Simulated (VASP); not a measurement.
# Germanium: GW quasiparticle gap, part 3 of 4

Wanted: how far GW moves the Kohn-Sham levels of Germanium. The cell has space group Fd-3m. The start is a cell from a database of measured crystal structures.

VASP 6.6.1, plane waves and PAW; the level of theory is named at each step.

So far, quasiparticle gap on the mesh (eV): step 4 (G0W0, bands in the sums 48) 0.881; step 6 (G0W0, bands in the sums 64) 0.887.

### Step 8. G0W0, bands in the sums 88

This step: G0W0 on r2SCAN; plane waves and PAW (Ge_d_GW) (VASP 6.6.1).

The sums now run over 88 bands at the same response cutoff.

INCAR

```
SYSTEM = Ge
PREC = Accurate
ENCUT = 400
ISMEAR = 0
SIGMA = 0.01
LREAL = .FALSE.
METAGGA = R2SCAN
LASPH = .TRUE.
NBANDS = 88
ALGO = EVGW0
NELMGW = 1
ENCUTGW = 200
NOMEGA = 64
PRECFOCK = Fast
NBANDSGW = 24
LWAVE = .FALSE.
LCHARG = .FALSE.
```

POSCAR

```
Ge
1.0
    0.0000000000      2.8289100000      2.8289100000
    2.8289100000      0.0000000000      2.8289100000
    2.8289100000      2.8289100000      0.0000000000
Ge
2
Direct
    0.7500000000      0.7500000000      0.7500000000
    0.5000000000      0.5000000000      0.5000000000
```

KPOINTS

```
Automatic mesh
0
Gamma
4 4 4
0 0 0
```

The projector-augmented-wave data sets are Ge_d_GW (PBE family, release 64).

Started as:

```console
$ mpirun -np 8 vasp_std
```

The log of the run:

```text
[banner, memory and clock lines left out]
running    8 mpi-ranks, on    1 nodes
[...]
[... a notice as in an earlier step ...]

 [... a notice as in an earlier step ...]

 [... a notice as in an earlier step ...]

 LDA part: xc-table for (None), standard interpolation
 found WAVECAR, reading the header
 POSCAR, INCAR and KPOINTS ok, starting setup
[...]
reading WAVECAR
 the WAVECAR file was read successfully
 initial charge from wavefunction
 available memory per node:     60.38 GB, setting MAXMEM to     61825

 The Fermi energy was updated, please check that it is located mid-gap
 values below the HOMO (VB) or above the LUMO (CB) will cause erroneous energies
 E-fermi :   2.9964

 calculate exact exchange contribution
 the WAVEDER file was read successfully
 [... a notice as in an earlier step ...]

energies w=
    0.000    0.000    0.288    0.000    0.576    0.000    0.862    0.000
    1.147    0.000    1.429    0.000    1.707    0.000    1.983    0.000
[...]
total number of BLAS operations        454.64 Gflops
NQ=   4    0.2500    0.2500    0.0000,
|.........|.........|.........|.........|.........|.........|.........|.........
[... 15 lines left out ...]
|.........|.........|.........|.........|.........|.........|.........|.........
 performed       2205000 updates of chi_q(r,r)
 total number of BLAS operations       1494.94 Gflops
 resolving degeneracies of screened two electron integrals

 calculate QP shifts <psi_nk| G(iteration)W_0 |psi_nk>: iteration 1
 entering main loop
```

Elapsed: 18 s, on 8 MPI ranks of Intel Xeon 6975P-C (Granite Rapids), shared host; peak memory 2 GiB; 2 min of CPU time.

OUTCAR, selected parts (step 8):

```text
 QP shifts <psi_nk| G(iteration)W_0 |psi_nk>: iteration 1
 for sc-GW calculations column KS-energies equals QP-energies in previous step
 and V_xc(KS)=  KS-energies - (<T + V_ion + V_H > + <T+V_H+V_ion>^1  + <V_x>^1)
 k-point   1 :       0.0000    0.0000    0.0000
  band No.  KS-energies  QP-energies   sigma(KS)   V_xc(KS)     V^pw_x(r,r')   Z            occupation Imag(sigma)
    ...
     11     -10.5346     -10.4287     -11.7073     -11.8631     -17.8911       0.6796       2.0000       0.9491
     12       2.7797       2.6429     -12.3444     -12.1702     -13.4010       0.7850       2.0000       0.0631
     13       2.7797       2.6429     -12.3444     -12.1702     -13.4010       0.7850       2.0000       0.0631
     14       2.7797       2.6429     -12.3444     -12.1702     -13.4010       0.7850       2.0000       0.0631
     15       3.2130       3.8222     -11.7097     -12.4944      -7.9690       0.7764       0.0000      -0.0540
     16       5.4852       5.7334     -10.2997     -10.6211      -6.3150       0.7724       0.0000      -0.0927
     17       5.4852       5.7334     -10.2997     -10.6211      -6.3150       0.7724       0.0000      -0.0927
     18       5.4852       5.7334     -10.2997     -10.6211      -6.3150       0.7724       0.0000      -0.0927
    ...

[... 1 part as in an earlier step ...]

[... 2 further parts left out ...]
[key lines of the parts left out:]
E-fermi :   2.9964
```

The gap is now 0.897 eV, +10 meV against the GW run before. The band edges change places after GW: the least gap now runs from band 12 at Γ to band 15 at (0.5, 0, 0), while the states that bound the starting gap (band 12 at Γ, band 15 at Γ) lie 1.179 eV apart. Spin-orbit coupling is left out. VASP warns that the automatic setting of its frequency mesh failed and advises more k points, so the value is in doubt.

### Step 9. Empty bands

This step: r2SCAN; plane waves and PAW (Ge_d_GW) (VASP 6.6.1).

The empty bands are made again, for the run that follows.

INCAR

```
SYSTEM = Ge
PREC = Accurate
ENCUT = 400
ISMEAR = 0
SIGMA = 0.01
LREAL = .FALSE.
METAGGA = R2SCAN
LASPH = .TRUE.
NBANDS = 120
ALGO = Exact
NELM = 1
LWAVE = .TRUE.
LCHARG = .FALSE.
LOPTICS = .TRUE.
NEDOS = 1000
CSHIFT = 0.1
```

POSCAR is that of step 8.

KPOINTS is that of step 8.

Started as:

```console
$ mpirun -np 8 vasp_std
```

The log of the run:

```text
[banner, memory and clock lines left out]
running    8 mpi-ranks, on    1 nodes
[...]
[... a notice as in an earlier step ...]

 [... a notice as in an earlier step ...]

 LDA part: xc-table for (None), standard interpolation
 found WAVECAR, reading the header
  number of bands has changed, file:    20 present:   120
  trying to continue reading WAVECAR, but it might fail
 POSCAR, INCAR and KPOINTS ok, starting setup
[...]
reading WAVECAR
 random initialization beyond band           20
 the WAVECAR file was read successfully
 initial charge from wavefunction
 entering main loop
       N       E                     dE             d eps       ncg     rms          rms(c)
[... 1 cycle as in an earlier step ...]
   1 F= -.27504892E+02 E0= -.27504892E+02  d E =-.341836E-28
 writing wavefunctions
 optical routines
 imaginary and real dielectric function
 direction            1
 direction            2
 direction            3
```

Elapsed: 4.8 s, on 8 MPI ranks; peak memory 1.1 GiB; 30 s of CPU time.

OUTCAR, selected parts (step 9):

```text
  Total        0.0899969      0.0899969      0.0899969      0.0000000      0.0000000      0.0000000
  in kB        3.1845704      3.1845704      3.1845704      0.0000000      0.0000000      0.0000000
  external PRESSURE =       3.1845704 kB  Pullay stress =       0.0000000 kB

[... 4 parts as in an earlier step ...]

[... 2 further parts left out ...]
[key lines of the parts left out:]
E-fermi :   2.8554
```

WAVECAR now holds 120 bands for 28 electrons.

### Step 10. G0W0, bands in the sums 120

This step: G0W0 on r2SCAN; plane waves and PAW (Ge_d_GW) (VASP 6.6.1).

The sums now run over 120 bands at the same response cutoff.

INCAR

```
SYSTEM = Ge
PREC = Accurate
ENCUT = 400
ISMEAR = 0
SIGMA = 0.01
LREAL = .FALSE.
METAGGA = R2SCAN
LASPH = .TRUE.
NBANDS = 120
ALGO = EVGW0
NELMGW = 1
ENCUTGW = 200
NOMEGA = 64
PRECFOCK = Fast
NBANDSGW = 24
LWAVE = .FALSE.
LCHARG = .FALSE.
```

POSCAR is that of step 9.

KPOINTS is that of step 9.

Started as:

```console
$ mpirun -np 8 vasp_std
```

The log of the run:

```text
[banner, memory and clock lines left out]
running    8 mpi-ranks, on    1 nodes
[...]
[... a notice as in an earlier step ...]

 [... a notice as in an earlier step ...]

 [... a notice as in an earlier step ...]

 LDA part: xc-table for (None), standard interpolation
 found WAVECAR, reading the header
 POSCAR, INCAR and KPOINTS ok, starting setup
[...]
reading WAVECAR
 the WAVECAR file was read successfully
 initial charge from wavefunction
 available memory per node:     60.41 GB, setting MAXMEM to     61864

 The Fermi energy was updated, please check that it is located mid-gap
 values below the HOMO (VB) or above the LUMO (CB) will cause erroneous energies
 E-fermi :   2.9964

 calculate exact exchange contribution
 the WAVEDER file was read successfully
 [... a notice as in an earlier step ...]

energies w=
    0.000    0.000    0.288    0.000    0.576    0.000    0.862    0.000
    1.147    0.000    1.429    0.000    1.708    0.000    1.983    0.000
[...]
total number of BLAS operations        637.60 Gflops
NQ=   4    0.2500    0.2500    0.0000,
|.........|.........|.........|.........|.........|.........|.........|.........
[... 15 lines left out ...]
|.........|.........|.........|.........|.........|.........|.........|.........
 performed       3083000 updates of chi_q(r,r)
 total number of BLAS operations       2087.76 Gflops
 resolving degeneracies of screened two electron integrals

 calculate QP shifts <psi_nk| G(iteration)W_0 |psi_nk>: iteration 1
 entering main loop
```

Run time: 21 s. Hardware: 8 MPI ranks; peak memory 2 GiB; 2.4 min of CPU time.

Parts of OUTCAR (step 10):

```text
 QP shifts <psi_nk| G(iteration)W_0 |psi_nk>: iteration 1
 for sc-GW calculations column KS-energies equals QP-energies in previous step
 and V_xc(KS)=  KS-energies - (<T + V_ion + V_H > + <T+V_H+V_ion>^1  + <V_x>^1)
 k-point   1 :       0.0000    0.0000    0.0000
  band No.  KS-energies  QP-energies   sigma(KS)   V_xc(KS)     V^pw_x(r,r')   Z            occupation Imag(sigma)
    ...
     11     -10.5346     -10.4928     -11.8015     -11.8631     -17.8911       0.6796       2.0000       0.9420
     12       2.7797       2.5412     -12.4743     -12.1702     -13.4010       0.7844       2.0000       0.0665
     13       2.7797       2.5412     -12.4743     -12.1702     -13.4010       0.7844       2.0000       0.0665
     14       2.7797       2.5412     -12.4743     -12.1702     -13.4010       0.7844       2.0000       0.0665
     15       3.2130       3.7058     -11.8590     -12.4944      -7.9690       0.7755       0.0000      -0.0505
     16       5.4852       5.6493     -10.4086     -10.6211      -6.3150       0.7719       0.0000      -0.0893
     17       5.4852       5.6493     -10.4086     -10.6211      -6.3150       0.7719       0.0000      -0.0893
     18       5.4852       5.6493     -10.4086     -10.6211      -6.3150       0.7719       0.0000      -0.0893
    ...

[... 1 part as in an earlier step ...]

[... 2 further parts left out ...]
[key lines of the parts left out:]
E-fermi :   2.9964
```

The gap is now 0.910 eV, +13 meV against the GW run before. The band edges change places after GW: the least gap now runs from band 12 at Γ to band 15 at (0.5, 0, 0), while the states that bound the starting gap (band 12 at Γ, band 15 at Γ) lie 1.165 eV apart. Spin-orbit coupling is left out. VASP warns that the automatic setting of its frequency mesh failed and advises more k points, so the value is in doubt.

### Step 11. Empty bands

This step: r2SCAN; plane waves and PAW (Ge_d_GW) (VASP 6.6.1).

The empty bands are made again, for the run that follows.

INCAR

```
SYSTEM = Ge
PREC = Accurate
ENCUT = 400
ISMEAR = 0
SIGMA = 0.01
LREAL = .FALSE.
METAGGA = R2SCAN
LASPH = .TRUE.
NBANDS = 152
ALGO = Exact
NELM = 1
LWAVE = .TRUE.
LCHARG = .FALSE.
LOPTICS = .TRUE.
NEDOS = 1000
CSHIFT = 0.1
```

POSCAR is that of step 10.

KPOINTS is that of step 10.

Started as:

```console
$ mpirun -np 8 vasp_std
```

The log of the run:

```text
[banner, memory and clock lines left out]
running    8 mpi-ranks, on    1 nodes
[...]
[... a notice as in an earlier step ...]

 [... a notice as in an earlier step ...]

 LDA part: xc-table for (None), standard interpolation
 found WAVECAR, reading the header
  number of bands has changed, file:    20 present:   152
  trying to continue reading WAVECAR, but it might fail
 POSCAR, INCAR and KPOINTS ok, starting setup
[...]
reading WAVECAR
 random initialization beyond band           20
 the WAVECAR file was read successfully
 initial charge from wavefunction
 entering main loop
       N       E                     dE             d eps       ncg     rms          rms(c)
[... 1 cycle as in an earlier step ...]
   1 F= -.27504892E+02 E0= -.27504892E+02  d E =-.298284E-76
 writing wavefunctions
 optical routines
 imaginary and real dielectric function
 direction            1
 direction            2
 direction            3
```

Wall time 4.8 s (8 MPI ranks); peak memory 1.1 GiB; 32 s of CPU time.

Parts of OUTCAR (step 11):

```text
  Total        0.0899969      0.0899969      0.0899969     -0.0000000      0.0000000     -0.0000000
  in kB        3.1845703      3.1845703      3.1845703     -0.0000000      0.0000000     -0.0000000
  external PRESSURE =       3.1845703 kB  Pullay stress =       0.0000000 kB

 POSITION                                       TOTAL-FORCE (eV/Angst)
 -----------------------------------------------------------------------------------
      4.24336      4.24336      4.24336        -0.000000     -0.000000     -0.000000
      2.82891      2.82891      2.82891         0.000000      0.000000      0.000000
 -----------------------------------------------------------------------------------
    total drift:                                0.000000      0.000000      0.000000

[... 3 parts as in an earlier step ...]

[... 2 further parts left out ...]
[key lines of the parts left out:]
E-fermi :   2.9093
```

WAVECAR now holds 152 bands for 28 electrons.

### Step 12. G0W0, bands in the sums 152

This step: G0W0 on r2SCAN; plane waves and PAW (Ge_d_GW) (VASP 6.6.1).

The sums now run over 152 bands at the same response cutoff.

INCAR

```
SYSTEM = Ge
PREC = Accurate
ENCUT = 400
ISMEAR = 0
SIGMA = 0.01
LREAL = .FALSE.
METAGGA = R2SCAN
LASPH = .TRUE.
NBANDS = 152
ALGO = EVGW0
NELMGW = 1
ENCUTGW = 200
NOMEGA = 64
PRECFOCK = Fast
NBANDSGW = 24
LWAVE = .FALSE.
LCHARG = .FALSE.
```

POSCAR is that of step 11.

KPOINTS is that of step 11.

Started as:

```console
$ mpirun -np 8 vasp_std
```

The log of the run:

```text
[banner, memory and clock lines left out]
running    8 mpi-ranks, on    1 nodes
[...]
[... a notice as in an earlier step ...]

 [... a notice as in an earlier step ...]

 [... a notice as in an earlier step ...]

 LDA part: xc-table for (None), standard interpolation
 found WAVECAR, reading the header
 POSCAR, INCAR and KPOINTS ok, starting setup
[...]
reading WAVECAR
 the WAVECAR file was read successfully
 initial charge from wavefunction
 available memory per node:     60.48 GB, setting MAXMEM to     61931

 The Fermi energy was updated, please check that it is located mid-gap
 values below the HOMO (VB) or above the LUMO (CB) will cause erroneous energies
 E-fermi :   2.9964

 calculate exact exchange contribution
 the WAVEDER file was read successfully
 [... a notice as in an earlier step ...]

energies w=
    0.000    0.000    0.288    0.000    0.576    0.000    0.862    0.000
    1.147    0.000    1.428    0.000    1.707    0.000    1.983    0.000
[...]
total number of BLAS operations        820.56 Gflops
NQ=   4    0.2500    0.2500    0.0000,
|.........|.........|.........|.........|.........|.........|.........|.........
[... 15 lines left out ...]
|.........|.........|.........|.........|.........|.........|.........|.........
 performed       3958000 updates of chi_q(r,r)
 total number of BLAS operations       2680.58 Gflops
 resolving degeneracies of screened two electron integrals

 calculate QP shifts <psi_nk| G(iteration)W_0 |psi_nk>: iteration 1
 entering main loop
```

The job ended after 25 s (8 MPI ranks; peak memory 2 GiB).

OUTCAR, selected parts (step 12):

```text
 QP shifts <psi_nk| G(iteration)W_0 |psi_nk>: iteration 1
 for sc-GW calculations column KS-energies equals QP-energies in previous step
 and V_xc(KS)=  KS-energies - (<T + V_ion + V_H > + <T+V_H+V_ion>^1  + <V_x>^1)
 k-point   1 :       0.0000    0.0000    0.0000
  band No.  KS-energies  QP-energies   sigma(KS)   V_xc(KS)     V^pw_x(r,r')   Z            occupation Imag(sigma)
    ...
     11     -10.5346     -10.5265     -11.8512     -11.8631     -17.8911       0.6802       2.0000       0.9326
     12       2.7797       2.4901     -12.5395     -12.1702     -13.4010       0.7843       2.0000       0.0792
     13       2.7797       2.4901     -12.5395     -12.1702     -13.4010       0.7843       2.0000       0.0792
     14       2.7797       2.4901     -12.5395     -12.1702     -13.4010       0.7843       2.0000       0.0792
     15       3.2130       3.6502     -11.9306     -12.4944      -7.9690       0.7754       0.0000      -0.0337
     16       5.4852       5.6074     -10.4627     -10.6211      -6.3150       0.7718       0.0000      -0.0780
     17       5.4852       5.6074     -10.4627     -10.6211      -6.3150       0.7718       0.0000      -0.0780
     18       5.4852       5.6074     -10.4627     -10.6211      -6.3150       0.7718       0.0000      -0.0780
    ...

[... 1 part as in an earlier step ...]

[... 2 further parts left out ...]
[key lines of the parts left out:]
E-fermi :   2.9964
```

The gap is now 0.918 eV, +8 meV against the GW run before. The band edges change places after GW: the least gap now runs from band 12 at Γ to band 15 at (0.5, 0, 0), while the states that bound the starting gap (band 12 at Γ, band 15 at Γ) lie 1.160 eV apart. Spin-orbit coupling is left out. VASP warns that the automatic setting of its frequency mesh failed and advises more k points, so the value is in doubt.

### Step 13. Empty bands

This step: r2SCAN; plane waves and PAW (Ge_d_GW) (VASP 6.6.1).

The empty bands are made again, for the run that follows.

INCAR

```
SYSTEM = Ge
PREC = Accurate
ENCUT = 400
ISMEAR = 0
SIGMA = 0.01
LREAL = .FALSE.
METAGGA = R2SCAN
LASPH = .TRUE.
NBANDS = 192
ALGO = Exact
NELM = 1
LWAVE = .TRUE.
LCHARG = .FALSE.
LOPTICS = .TRUE.
NEDOS = 1000
CSHIFT = 0.1
```

POSCAR is that of step 12.

KPOINTS is that of step 12.

Started as:

```console
$ mpirun -np 8 vasp_std
```

The log of the run:

```text
[banner, memory and clock lines left out]
running    8 mpi-ranks, on    1 nodes
[...]
[... a notice as in an earlier step ...]

 [... a notice as in an earlier step ...]

 LDA part: xc-table for (None), standard interpolation
 found WAVECAR, reading the header
  number of bands has changed, file:    20 present:   192
  trying to continue reading WAVECAR, but it might fail
 POSCAR, INCAR and KPOINTS ok, starting setup
[...]
reading WAVECAR
 random initialization beyond band           20
 the WAVECAR file was read successfully
 initial charge from wavefunction
 entering main loop
[... 4 lines left out ...]
 optical routines
 imaginary and real dielectric function
 direction            1
 direction            2
 direction            3
```

The job ended after 5.4 s (8 MPI ranks; peak memory 1.1 GiB).

From OUTCAR (step 13):

```text
  Total        0.0899969      0.0899969      0.0899969      0.0000000      0.0000000      0.0000000
  in kB        3.1845707      3.1845707      3.1845707      0.0000000      0.0000000      0.0000000
  external PRESSURE =       3.1845707 kB  Pullay stress =       0.0000000 kB

 POSITION                                       TOTAL-FORCE (eV/Angst)
 -----------------------------------------------------------------------------------
      4.24336      4.24336      4.24336         0.000000      0.000000      0.000000
      2.82891      2.82891      2.82891        -0.000000     -0.000000      0.000000
 -----------------------------------------------------------------------------------
    total drift:                                0.000000      0.000000      0.000000

  FREE ENERGIE OF THE ION-ELECTRON SYSTEM (eV)
  ---------------------------------------------------
  free  energy   TOTEN  =       -27.5048919215 eV

  energy  without entropy=      -27.5048919215  energy(sigma->0) =      -27.50489192

[... 1 part as in an earlier step ...]

[... 2 further parts left out ...]
[key lines of the parts left out:]
E-fermi :   2.8229
```

WAVECAR now holds 192 bands for 28 electrons.

### A fault in the set-up: too few frequencies

The log of the run of G0W0 on r2SCAN for Ge with 48 bands and a gap of 0.881 eV flags a fault:

```text
|     Automatic setting of frequency mesh for GW failed. Frequency mesh       |
|     properly not suitable for determining QP energies. Consider             |
|     increasing number of kpoints.                                           |
```

NOMEGA = 64 has to cover frequencies up to 199 eV, and near 10 eV its points are 0.37 eV apart. Its first step, 0.29 eV, is too large beside a starting gap of 0.43 eV. The warning suggests more k points, but the grid itself can be refined on the same mesh. A coarse grid also brings a wide broadening, because the default CSHIFT goes as OMEGAMAX/NOMEGA, and that shifts the quasiparticle levels.

The rerun takes more frequencies, sets the end of the grid's dense part (OMEGAMAX), and fixes CSHIFT so that grid and broadening can be tested one at a time. After a fresh ground state and empty bands, the GW step runs with these changes:

```diff
-NOMEGA = 64
+NOMEGA = 384
+MAXMEM = 1400
+OMEGAMAX = 30
+CSHIFT = 0.2
```

MAXMEM only caps each rank's memory. All runs of the test:

| run | NOMEGA | OMEGAMAX (eV) | CSHIFT (eV) | spacing near 10 eV (eV) | grid warning | gap (eV) | wall time |
| --- | --- | --- | --- | --- | --- | --- | --- |
| first run | 64 | default | default | 0.37 | yes | 0.881 | 13 s |
| the same again | 64 | default | default | 0.37 | yes | 0.881 | 32 s |
| test | 192 | 30 | 0.4 | 0.16 | no | 0.871 | 53 s |
| test | 192 | 30 | 0.2 | 0.16 | no | 0.852 | 50 s |
| rerun | 384 | 30 | 0.2 | 0.15 | no | 0.849 | 85 s |

Doubling the grid from 192 to 384 points moves the gap by 3 meV, and the warning is gone. By the logs the larger grid is hardly any finer near 10 eV, so it doesn't test the spacing there. Halving the broadening from 0.4 to 0.2 eV moves it by 18 meV. Apart from that spacing, the rerun is converged in the frequency integration to about 0.02 eV. Differences are taken before rounding. The first run was on 8 MPI ranks of Intel Xeon 6975P-C (Granite Rapids), shared host. The new runs used another build of VASP 6.6.1, on 8 MPI ranks of AMD EPYC (Zen 3) in a virtual machine, shared host.

Each of these GW runs was repeated in this way:

| run | first gap (eV) | rerun (eV) | change (eV) | NOMEGA | last doubling (eV) | wall time, on various hosts |
| --- | --- | --- | --- | --- | --- | --- |
| G0W0 on r2SCAN, 48 bands | 0.881 | 0.849 | -0.032 | 64 → 384 | -0.003 | 13 s (8 ranks) → 85 s (8 ranks) |
| G0W0 on r2SCAN, 64 bands | 0.887 | 0.858 | -0.029 | 64 → 384 | -0.003 | 15 s (8 ranks) → 2.3 min (8 ranks) |
| G0W0 on r2SCAN, 88 bands (step 8) | 0.897 | 0.870 | -0.027 | 64 → 384 | -0.003 | 18 s (8 ranks) → 70 s (8 ranks) |
| G0W0 on r2SCAN, 120 bands (step 10) | 0.910 | 0.881 | -0.029 | 64 → 384 | -0.003 | 21 s (8 ranks) → 98 s (8 ranks) |
| G0W0 on r2SCAN, 152 bands (step 12) | 0.918 | 0.888 | -0.030 | 64 → 384 | -0.004 | 25 s (8 ranks) → 1.9 min (8 ranks) |

The coarse grids put every gap about 0.03 eV too high. The reruns' values replace them. Differences between these gaps change by up to 0.005 eV. Anything else that rests on VASP's first quasiparticle levels still carries the first grid's error. The reruns keep the bands, response cutoff and k mesh of the first, so they say nothing about convergence in those.

(Part 3 of 4 ends here.)

[Lines on the potential files, build, host, timing and source positions are cut from VASP's logs without a mark.]

[Logs are printed without paths, hosts, clocks, repeated set-up lines and the standing remarks that a program may print on its own settings, such as how far it seeks lower states.]

[Hosts, paths, dates, database ids (printed as entryN), source tags and the programs' standing remarks are cut or masked in the printed files.]

[Pressures printed for these runs are not shown converged in the cutoff: they can be off by several GPa and have the wrong sign.]

[In band tables of VASP the shares of atoms and orbitals are scaled to a sum of 1 inside the atoms' spheres.]
